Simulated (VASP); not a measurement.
# Pb3O (Fm-3m) in VASP: notebook, part 2 of 2

VASP 6.6.1. Earlier steps stand in the parts before.

### 3 Relaxation of cell and atoms, PBE

This run uses another cell than the first one, of 25.08 Å³/atom, 1.021 times its volume.

INCAR reads:

```
SYSTEM = Pb3O
  PREC = Accurate
  ENCUT = 600
  EDIFF = 1E-7
  ISMEAR = 0
  SIGMA = 0.1
  LREAL = .False.
  LASPH = .True.
  NELM = 100
  ALGO = Normal
  ISIF = 3
  LWAVE = .False.
  LCHARG = .False.
  GGA = PE
  IBRION = 2
  NSW = 90
  EDIFFG = -0.04
```

KPOINTS reads:

```
regular mesh
0
Gamma
  4 4 4
  0 0 0
```

POSCAR reads:

```
Pb3O
1.0
    0.0000000000      3.6881766700      3.6881766700
    3.6881766700      0.0000000000      3.6881766700
    3.6881766700      3.6881766700      0.0000000000
Pb O
3 1
Direct
    0.5000000000      0.5000000000      0.5000000000
    0.2500000000      0.2500000000      0.2500000000
    0.7500000000      0.7500000000      0.7500000000
    0.0000000000      0.0000000000      0.0000000000
```

Potentials or basis: VASP PAW PBE potentials, release 64 (Pb_d, O).

Run with:

```bash
> cat potpaw_PBE.64/Pb_d/POTCAR potpaw_PBE.64/O/POTCAR > POTCAR
> mpirun -np 1 vasp_std > vasp.out
```

OUTCAR:

```text
SYSTEM = Pb3O
   PREC = Accurate
   ENCUT = 600
   EDIFF = 1E-7
   ISMEAR = 0
   LREAL = .False.
   LASPH = .True.
   NELM = 100
   ISIF = 3
   GGA = PE
   IBRION = 2
   NSW = 90
   EDIFFG = -0.04

 ion  position               nearest neighbor table
   1  0.500  0.500  0.500-   2 3.19   2 3.19   2 3.19   2 3.19   3 3.19   3 3.19   3 3.19   3 3.19

   2  0.250  0.250  0.250-   1 3.19   1 3.19   1 3.19   1 3.19   3 3.69   3 3.69   3 3.69   3 3.69
[... 484 lines left out ...]
  --------------------------------------------------------------------------------------
  -------------------------------------------------------------------------------------
  Total        0.0652204      0.0652204      0.0652204      0.0000000      0.0000000      0.0000000
  in kB        1.0676274      1.0676274      1.0676274      0.0000000      0.0000000      0.0000000
  external PRESSURE =       1.0676274 kB  Pullay stress =       0.0000000 kB

 VOLUME and BASIS-vectors are now :
 -----------------------------------------------------------------------------
  energy-cutoff  :      600.00
  volume of cell :       97.88
      direct lattice vectors                 reciprocal lattice vectors
    -0.000000000  3.657756078  3.657756078    -0.136695829  0.136695829  0.136695829
     3.657756078 -0.000000000  3.657756078     0.136695829 -0.136695829  0.136695829
     3.657756078  3.657756078 -0.000000000     0.136695829  0.136695829 -0.136695829

 POSITION                                       TOTAL-FORCE (eV/Angst)
 -----------------------------------------------------------------------------------
      3.65776      3.65776      3.65776        -0.000000     -0.000000     -0.000000
      1.82888      1.82888      1.82888        -0.000000      0.000000     -0.000000
      5.48663      5.48663      5.48663         0.000000      0.000000      0.000000
      3.65776      3.65776     -0.00000        -0.000000     -0.000000     -0.000000
 -----------------------------------------------------------------------------------
    total drift:                               -0.000000     -0.000000      0.000000

  FREE ENERGIE OF THE ION-ELECTRON SYSTEM (eV)
  ---------------------------------------------------
  free  energy   TOTEN  =       -15.0528391304 eV

  energy  without entropy=      -15.0477437643  energy(sigma->0) =      -15.05029145

 reached required accuracy - stopping structural energy minimisation
```

OSZICAR:

```text
N       E                     dE             d eps       ncg     rms          rms(c)
DAV:   1     0.582732644019E+03    0.58273E+03   -0.26037E+04   448   0.230E+03
DAV:   2     0.517757992475E+02   -0.53096E+03   -0.52163E+03   452   0.546E+02
DAV:   3    -0.146586341802E+02   -0.66434E+02   -0.62938E+02   632   0.212E+02
[... 31 lines left out ...]
DAV:   8    -0.150528450969E+02    0.19961E-04   -0.59797E-05   548   0.801E-02    0.165E-02
DAV:   9    -0.150528419473E+02    0.31496E-05   -0.63534E-06   564   0.255E-02    0.154E-02
DAV:  10    -0.150528400568E+02    0.18905E-05   -0.24595E-06   432   0.120E-02    0.800E-03
DAV:  11    -0.150528392206E+02    0.83627E-06   -0.11390E-06   516   0.567E-03    0.342E-03
DAV:  12    -0.150528391304E+02    0.90131E-07   -0.22427E-07   376   0.386E-03
   2 F= -.15052839E+02 E0= -.15050291E+02  d E =-.777933E-02
```

CONTCAR:

```text
Pb3O
   1.00000000000000
    -0.0000000000000000    3.6577560775581919    3.6577560775581919
     3.6577560775581919   -0.0000000000000000    3.6577560775581919
     3.6577560775581919    3.6577560775581919   -0.0000000000000000
  Pb              O
     3     1
Direct
     0.5000000000000000    0.5000000000000000    0.5000000000000000
     0.2500000000000000    0.2500000000000000    0.2500000000000000
     0.7500000000000000    0.7500000000000000    0.7500000000000000
     0.0000000000000000    0.0000000000000000    1.0000000000000000

  0.00000000E+00  0.00000000E+00  0.00000000E+00
  0.00000000E+00  0.00000000E+00  0.00000000E+00
  0.00000000E+00  0.00000000E+00  0.00000000E+00
  0.00000000E+00  0.00000000E+00  0.00000000E+00
```

Wall time 3.7 min (1 thread of AMD EPYC 7R13, shared host); peak memory 0.24 GiB.

What came out:

| Quantity | Value |
| --- | --- |
| Free energy | -15.0528 eV |
| Relaxed volume | 24.47 Å³/atom |
| Relaxed cell | a = 5.173 Å, b = 5.173 Å, c = 5.173 Å, α = 60.00°, β = 60.00°, γ = 60.00° |
| Space group after relaxing (to 0.05 Å) | Fm-3m (No. 225) |
| Energy gained by relaxing | 1.9 meV/atom |
| Ionic steps | 2 |
| Pressure after relaxing | 0.1 GPa |

The path:
| step | energy change (eV) | largest force (eV/Å) | pressure (GPa) | volume (Å³) |
| --- | --- | --- | --- | --- |
| 1 | 0.0000 | 0.0000 | -1.09 | 100.34 |
| 2 | -0.0078 | 0.0000 | 0.11 | 97.88 |

Final structure:
```yaml
crystal:
  lattice:
    - [0.00000, 3.65776, 3.65776]
    - [3.65776, 0.00000, 3.65776]
    - [3.65776, 3.65776, 0.00000]
  atoms:
    - { symbol: Pb, position: [0.50000, 0.50000, 0.50000] }
    - { symbol: Pb, position: [0.25000, 0.25000, 0.25000] }
    - { symbol: Pb, position: [0.75000, 0.75000, 0.75000] }
    - { symbol: O, position: [0.00000, 0.00000, 0.00000] }
```

Caveat: the k points lie up to 0.37 Å⁻¹ apart in the final cell; the bands computed are all filled at some k points, so no gap is given; spin-orbit coupling is left out, which moves the levels of the heavy elements.

### 4 Relaxation of cell and atoms, PBE

INCAR reads:

```
ALGO = Normal
EDIFF = 1E-7
EDIFFG = -0.01
ENCUT = 600
GGA = PE
IBRION = 2
ISIF = 3
ISMEAR = 0
LASPH = True
LCHARG = False
LREAL = False
LWAVE = False
NELM = 100
NSW = 100
PREC = Accurate
SIGMA = 0.1
```

KPOINTS reads:

```
k-points
0
Gamma
  12 12 12
```

POSCAR reads:

```
Pb3O
1.0
    0.0000000000      3.6626493852      3.6626493852
    3.6626493852      0.0000000000      3.6626493852
    3.6626493852      3.6626493852      0.0000000000
Pb O
3 1
Direct
    0.5000000000      0.5000000000      0.5000000000
    0.2500000000      0.2500000000      0.2500000000
    0.7500000000      0.7500000000      0.7500000000
    0.0000000000      0.0000000000      0.0000000000
```

Run with:

```bash
> cat potpaw_PBE.64/Pb_d/POTCAR potpaw_PBE.64/O/POTCAR > POTCAR
> mpirun -np 1 vasp_std > vasp.out
```

It took 18 min on 1 thread of AMD EPYC 7R43 (Zen 3), shared host; peak memory 0.35 GiB.

Results (log left out):

```yaml
Free_energy: -14.9675 eV
Relaxed_volume: 24.62 Å³/atom
Relaxed_cell: a = 5.184 Å, b = 5.184 Å, c = 5.184 Å, α = 60.00°, β = 60.00°, γ = 60.00°
Space_group_after_relaxing_to_0.05_Å: Fm-3m (No. 225)
Energy_gained_by_relaxing: 0.0 meV/atom
Ionic_steps: 2
Pressure_after_relaxing: 0.0 GPa
```

Final structure:
```
Pb O
1.0
     0.00000    3.66549    3.66549
     3.66549    0.00000    3.66549
     3.66549    3.66549    0.00000
Pb O
3 1
Direct
  0.50000 0.50000 0.50000
  0.25000 0.25000 0.25000
  0.75000 0.75000 0.75000
  0.00000 0.00000 0.00000
```

Levels at points of the mesh, in eV from the Fermi level:
| k point | band 21 | band 22 | band 23 | band 24 | band 25 | band 26 | band 27 | band 28 |
| --- | --- | --- | --- | --- | --- | --- | --- | --- |
| (0.00, 0.00, 0.00) | -1.54 | -1.54 | -0.31 | -0.31 | -0.31 | -0.05 | -0.05 | -0.05 |
| (0.50, 0.00, 0.00) | -1.88 | -1.55 | -1.55 | -0.90 | 0.17 | 1.95 | 1.95 | 4.07 |
| (0.50, 0.50, 0.00) | -3.70 | -0.72 | -0.08 | -0.08 | 0.54 | 3.63 | 4.21 | 4.21 |

Caveat: the bands computed are all filled at some k points, so no gap is given; spin-orbit coupling is left out, which moves the levels of the heavy elements.

### 5 The runs side by side

```csv
task,cell,k mesh,cutoff (eV),pressure (GPa),relaxed volume (Å³/atom)
single point,"a = 5.180 Å, angles 60.0°, 4 atoms",4 × 4 × 4,520,-0.1,-
relaxation of cell and atoms,"relaxed from a = 5.216 Å, angles 60.0°, 4 atoms",4 × 4 × 4,600,0.1,24.47
relaxation of cell and atoms,"relaxed from a = 5.180 Å, angles 60.0°, 4 atoms",12 × 12 × 12,600,0.0,24.62
```

Alike in all rows: level PBE; potentials or basis VASP PAW PBE potentials, release 64 (Pb_d, O); no spin polarisation; smearing gaussian 0.1 eV.

Caveats: some runs use coarse meshes; spin-orbit coupling is left out, which moves the levels of the heavy elements; the bands computed are all filled at some k points, so no gap is given (some runs).

Total energies depend on the potentials used, so only differences within one code and one set of settings carry meaning.

Follow-up:

The output of one of the VASP runs behind these results (Pb3O, PBE, 4×4×4 mesh) holds a warning:

```
Your highest band is occupied at some k-points! Unless you are
performing a calculation for an insulator or semiconductor, without
unoccupied bands, you have included TOO FEW BANDS!! Please increase
the parameter NBANDS in file INCAR to ensure that the highest band
is unoccupied at all k-points. It is always recommended to include
a few unoccupied bands to accelerate the convergence of
molecular-dynamics runs (even for insulators or semiconductors),
since the presence of unoccupied bands improves wavefunction
prediction and helps to suppress 'band-crossings'.
```

With 28 bands the highest one wasn't always empty. A run without an empty band can't tell whether further states should be occupied, and if they should, its results are off.

So the calculation was run again with this line in the INCAR, and nothing else changed:

```
NBANDS = 40
```

The warning no longer appears.

|  | first run | second run |
| --- | --- | --- |
| energy per atom, σ → 0 (eV) | -3.7626 | -3.7626 |
| relaxed volume per atom (Å³) | 24.47 | 24.47 |
| relaxed length of the first cell vector (Å) | 5.173 | 5.173 |

Here the values hardly move, which could only be known by checking.

Both runs used VASP 6.6.1, the later one in a build with local bug fixes. The second took 79 s on one core of an Intel Xeon 6975P-C, on a shared host.
